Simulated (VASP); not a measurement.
# NbC (Fm-3m) in VASP: further runs

The runs below take NbC through vibrations by perturbation theory, with LDA.

Everything below comes from runs of VASP 6.6.1. Logs are shortened: lines on timing, memory, paths and dates and some standing lists are left out, and cuts for length are marked.

### Step 1. The cell of the first run

The structure is cubic, space group Fm-3m (No. 225). The conventional cell has a = 4.405 Å, b = 4.405 Å, c = 4.405 Å, α = 90.00°, β = 90.00°, γ = 90.00°. Within 2.9 Å of Nb (site symmetry m-3m) lie 6 C at 2.20 Å. Within 2.9 Å of C (site symmetry m-3m) lie 6 Nb at 2.20 Å.

### Step 2. Vibrations by perturbation theory, LDA (10.68 Å³/atom)

INCAR reads:

```
SYSTEM = NbC
PREC = Accurate ; ENCUT = 600
EDIFF = 1E-8 ; ISMEAR = -1
SIGMA = 0.08 ; LREAL = .FALSE.
LASPH = .TRUE. ; NELM = 120
ALGO = Normal ; ISIF = 2
LWAVE = .FALSE. ; LCHARG = .TRUE.
GGA = CA ; IBRION = 8
NSW = 1 ; GGA_COMPAT = .FALSE.
```

KPOINTS reads:

```
regular mesh
0
G
  14 14 14
  0 0 0
```

POSCAR reads:

```
NbC
1.0
    0.0000000000      2.2024748850      2.2024748850
    2.2024748850      0.0000000000      2.2024748850
    2.2024748850      2.2024748850      0.0000000000
Nb C
1 1
Direct
    0.0000000000      0.0000000000      0.0000000000
    0.5000000000      0.5000000000      0.5000000000
```

Potentials or basis: VASP PAW LDA potentials, release 64 (Nb_sv, C).

The run is started by

```console
cat potpaw_LDA.64/Nb_sv/POTCAR potpaw_LDA.64/C/POTCAR > POTCAR
mpirun -np 1 vasp_std > vasp.out
```

OUTCAR:

```text
SYSTEM = NbC
   PREC = Accurate
   ENCUT = 600
   EDIFF = 1E-8
   ISMEAR = -1
   LREAL = .FALSE.
   LASPH = .TRUE.
   NELM = 120
   ISIF = 2
   GGA = CA
   IBRION = 8
   NSW = 1

 ion  position               nearest neighbor table
   1  0.000  0.000  0.000-   2 2.20   2 2.20   2 2.20   2 2.20   2 2.20   2 2.20
   2  0.500  0.500  0.500-   1 2.20   1 2.20   1 2.20   1 2.20   1 2.20   1 2.20

  LATTYP: Found a face centered cubic cell.
 ALAT       =     4.4049497700

  Lattice vectors:

 A1 = (   0.0000000000,   2.2024748850,   2.2024748850)
 A2 = (   2.2024748850,   0.0000000000,   2.2024748850)
 A3 = (   2.2024748850,   2.2024748850,   0.0000000000)

Analysis of symmetry for initial positions (statically):
=====================================================================
 Subroutine PRICEL returns:
 Original cell was already a primitive cell.

 Routine SETGRP: Setting up the symmetry group for a
 face centered cubic supercell.

 Subroutine GETGRP returns: Found 48 space group operations
 (whereof 48 operations were pure point group operations)
 out of a pool of 48 trial point group operations.

The static configuration has the point symmetry O_h .

Analysis of symmetry for dynamics (positions and initial velocities):
=====================================================================
 Subroutine PRICEL returns:
 Original cell was already a primitive cell.

 Routine SETGRP: Setting up the symmetry group for a
 face centered cubic supercell.

 Subroutine GETGRP returns: Found 48 space group operations
 (whereof 48 operations were pure point group operations)
 out of a pool of 48 trial point group operations.

The dynamic configuration has the point symmetry O_h .

 Subroutine INISYM returns: Found 48 space group operations
 (whereof 48 operations are pure point group operations),
 and found     1 'primitive' translations

----------------------------------------------------------------------------------------

                                     Primitive cell

  volume of cell :      21.3680

  direct lattice vectors                    reciprocal lattice vectors
     0.000000000  2.202474885  2.202474885    -0.227017345  0.227017345  0.227017345
     2.202474885  0.000000000  2.202474885     0.227017345 -0.227017345  0.227017345
     2.202474885  2.202474885  0.000000000     0.227017345  0.227017345 -0.227017345

  length of vectors
     3.114769853  3.114769853  3.114769853     0.393205575  0.393205575  0.393205575

  position of ions in fractional coordinates (direct lattice)
     0.000000000  0.000000000  0.000000000
     0.500000000  0.500000000  0.500000000

  ion indices of the primitive-cell ions
   primitive index   ion index
                 1           1
                 2           2

----------------------------------------------------------------------------------------

 KPOINTS: regular mesh

Automatic generation of k-mesh.
 Grid dimensions read from file:
 generate k-points for:   14   14   14

 Generating k-lattice:

  Cartesian coordinates                     Fractional coordinates (reciprocal lattice)
    -0.016215525  0.016215525  0.016215525     0.071428571  0.000000000  0.000000000
     0.016215525 -0.016215525  0.016215525     0.000000000  0.071428571  0.000000000
     0.016215525  0.016215525 -0.016215525     0.000000000  0.000000000  0.071428571

  Length of vectors
     0.028086113  0.028086113  0.028086113

  Shift w.r.t. Gamma in fractional coordinates (k-lattice)
     0.000000000  0.000000000  0.000000000

 Subroutine IBZKPT returns following result:
 ===========================================

 Found    104 irreducible k-points:

[... 84 lines left out ...]

 number of electron      17.0000000 magnetization

 Free energy of the ion-electron system (eV)
  ---------------------------------------------------
  ext. energy  EPLUGINS =         0.00000000
  ---------------------------------------------------
  free energy    TOTEN  =       -22.64711457 eV

  energy without entropy =      -22.63324175  energy(sigma->0) =      -22.64017816

 E-fermi :  13.1209     XC(G=0): -13.5196

 val. band max:       13.0487915564   @ k =   0.1429   0.0714   0.0000
 cond. band min:      13.1574598959   @ k =  -0.2143   0.2143   0.0714
 fundamental gap:      0.1086683396
 Fermi energy:        13.1208994202

 k-point     1 :       0.0000    0.0000    0.0000
  band No.  band energies     occupation
      1     -42.2638      2.00000
      2     -18.1021      2.00000
      3     -18.1021      2.00000
      4     -18.1021      2.00000
      5      -0.4353      2.00000
      6      11.6703      2.00000
      7      11.6703      2.00000
      8      11.6703      2.00000
      9      12.8290      1.94924
     10      12.8290      1.94924
     11      12.8290      1.94924
     12      13.4699      0.02518
[... 331 lines left out ...]
 k-point    24 :       0.2857    0.1429    0.0000
  band No.  band energies     occupation
      1     -42.1845      2.00000
      2     -18.6029      2.00000
      3     -18.2253      2.00000
      4     -18.2083      2.00000
      5       1.1666      2.00000
      6       7.6787      2.00000
      7       9.2791      2.00000
      8       9.9214      2.00000
      9      11.8875      2.00000
     10      14.2953      0.00000
     11      15.3667      0.00000
     12      16.9372      0.00000

 [... further k-points ...]

------------------------ aborting loop because EDIFF is reached ----------------------------------------

  FORCE on cell =-STRESS in cart. coord.  units (eV):
  Direction    XX          YY          ZZ          XY          YZ          ZX
  --------------------------------------------------------------------------------------
  -------------------------------------------------------------------------------------
  Total        0.6858859      0.6858859      0.6858859      0.0000000     -0.0000000      0.0000000
  in kB       51.4279927     51.4279927     51.4279927      0.0000000     -0.0000000      0.0000000
  external PRESSURE =      51.4279927 kB  Pullay stress =       0.0000000 kB

 VOLUME and BASIS-vectors are now :
 -----------------------------------------------------------------------------
  energy-cutoff  :      600.00
  volume of cell :       21.37
      direct lattice vectors                 reciprocal lattice vectors
     0.000000000  2.202474885  2.202474885    -0.227017345  0.227017345  0.227017345
     2.202474885  0.000000000  2.202474885     0.227017345 -0.227017345  0.227017345
     2.202474885  2.202474885  0.000000000     0.227017345  0.227017345 -0.227017345

 POSITION                                       TOTAL-FORCE (eV/Angst)
 -----------------------------------------------------------------------------------
      0.00000      0.00000      0.00000         0.000000     -0.000000     -0.000000
      2.20247      2.20247      2.20247        -0.000000      0.000000      0.000000
 -----------------------------------------------------------------------------------
    total drift:                               -0.000000      0.000000      0.000000

  FREE ENERGIE OF THE ION-ELECTRON SYSTEM (eV)
  ---------------------------------------------------
  free  energy   TOTEN  =       -22.6471145701 eV

  energy  without entropy=      -22.6332417479  energy(sigma->0) =      -22.64017816

[... ionic steps 2 to 3 ...]

--------------------------------------- Ionic step        4  -------------------------------------------

------------------------ aborting loop because EDIFF is reached ----------------------------------------

[... ionic steps 5 to 6 ...]

--------------------------------------- Ionic step        7  -------------------------------------------

 Free energy of the ion-electron system (eV)
  ---------------------------------------------------
  ---------------------------------------------------
  free energy    TOTEN  =        -0.11969037 eV

  energy without entropy =       -0.11969037

------------------------ aborting loop because EDIFF is reached ----------------------------------------

 INTERNAL STRAIN TENSOR  FOR ION    2  DIRECTION 1   (eV/Angst):
 -----------------------------------------------------------------------------
     0.00294 -0.00000  0.00000
     0.00000 -0.00110  0.00000
     0.00000  0.00000 -0.00110

 INTERNAL STRAIN TENSOR FOR ION    2 for displacements in x,y,z  (eV/Angst):
          X           Y           Z          XY          YZ          ZX
  --------------------------------------------------------------------------------
  x     0.00000     0.00000     0.00000     0.00000     0.00000     0.00000
  y     0.00000     0.00000     0.00000     0.00000     0.00000     0.00000
  z     0.00000     0.00000     0.00000     0.00000     0.00000     0.00000

 SECOND DERIVATIVES (NOT SYMMETRIZED)
 ------------------------------------
               1X          1Y          1Z          2X          2Y          2Z
  1X   -12.703807    0.000000    0.000000   12.703807    0.000000    0.000000
  1Y     0.000000  -12.703807    0.000000    0.000000   12.703807    0.000000
  1Z     0.000000    0.000000  -12.703807    0.000000    0.000000   12.703807
  2X    12.572305    0.000000    0.000000  -12.572305    0.000000    0.000000
  2Y     0.000000   12.572305    0.000000    0.000000  -12.572305    0.000000
  2Z     0.000000    0.000000   12.572305    0.000000    0.000000  -12.572305

 Eigenvectors and eigenvalues of the dynamical matrix
 ----------------------------------------------------

   1 f  =   17.007052 THz   106.858457 2PiTHz  567.294181 cm-1    70.335483 meV
             X         Y         Z           dx          dy          dz
      0.000000  0.000000  0.000000     0.283290    0.187842   -0.000000
      2.202475  2.202475  2.202475    -0.783807   -0.519720   -0.000000
[... 21 lines left out ...]
   6 f/i=    0.028285 THz     0.177720 2PiTHz    0.943485 cm-1     0.116977 meV
             X         Y         Z           dx          dy          dz
      0.000000  0.000000  0.000000    -0.367786    0.859118   -0.105410
      2.202475  2.202475  2.202475    -0.132928    0.310510   -0.038098

--------------------------------------------------------------------------------------------------------

 ELASTIC MODULI CONTR FROM IONIC RELAXATION (kBar)
 Direction    XX          YY          ZZ          XY          YZ          ZX
 --------------------------------------------------------------------------------
 XX           0.0000      0.0000      0.0000      0.0000      0.0000      0.0000
 YY           0.0000      0.0000      0.0000      0.0000      0.0000      0.0000
 ZZ           0.0000      0.0000      0.0000      0.0000      0.0000      0.0000
 XY           0.0000      0.0000      0.0000      0.0000      0.0000      0.0000
 YZ           0.0000      0.0000      0.0000      0.0000      0.0000      0.0000
 ZX           0.0000      0.0000      0.0000      0.0000      0.0000      0.0000
 --------------------------------------------------------------------------------
```

Wall time 14 min (1 thread of Intel Xeon 8259CL, shared host); peak memory 0.32 GiB.

Results:

- Highest phonon frequency at Γ: 567 cm⁻¹

Phonon frequencies in cm⁻¹ (negative: imaginary):
```tsv
q point	frequencies
(0.000, 0.000, 0.000)	-1 -1 -1 567 567 567
```

Caveat: the cell stands under pressure or tension, which shifts response properties.

[end of part 1 of 2]

A second look at the settings:

There is a warning in the output of one of the VASP runs behind these results (NbC, LDA, 14×14×14 mesh):

```
Your highest band is occupied at some k-points! Unless you are
performing a calculation for an insulator or semiconductor, without
unoccupied bands, you have included TOO FEW BANDS!! Please increase
the parameter NBANDS in file INCAR to ensure that the highest band
is unoccupied at all k-points. It is always recommended to include
a few unoccupied bands to accelerate the convergence of
molecular-dynamics runs (even for insulators or semiconductors),
since the presence of unoccupied bands improves wavefunction
prediction and helps to suppress 'band-crossings'.
```

With 12 bands the highest one wasn't always empty. A run without an empty band can't tell whether further states should be occupied, and if they should, its results are off.

So the calculation was run again with this line in the INCAR, all else as before:

```
NBANDS = 18
```

The warning no longer appears.

|  | first run | second run |
| --- | --- | --- |
| lowest mode of the calculated cell (cm⁻¹) | -1 | 0 |
| highest mode of the calculated cell (cm⁻¹) | 567 | 567 |

A negative frequency stands for an imaginary one. Here the changes are small in absolute terms, which could only be known by checking.

Both runs used VASP 6.6.1, the later one in a build with local bug fixes. The second took 5.5 min on one core of an Intel Xeon Platinum 8259CL, on a shared host.
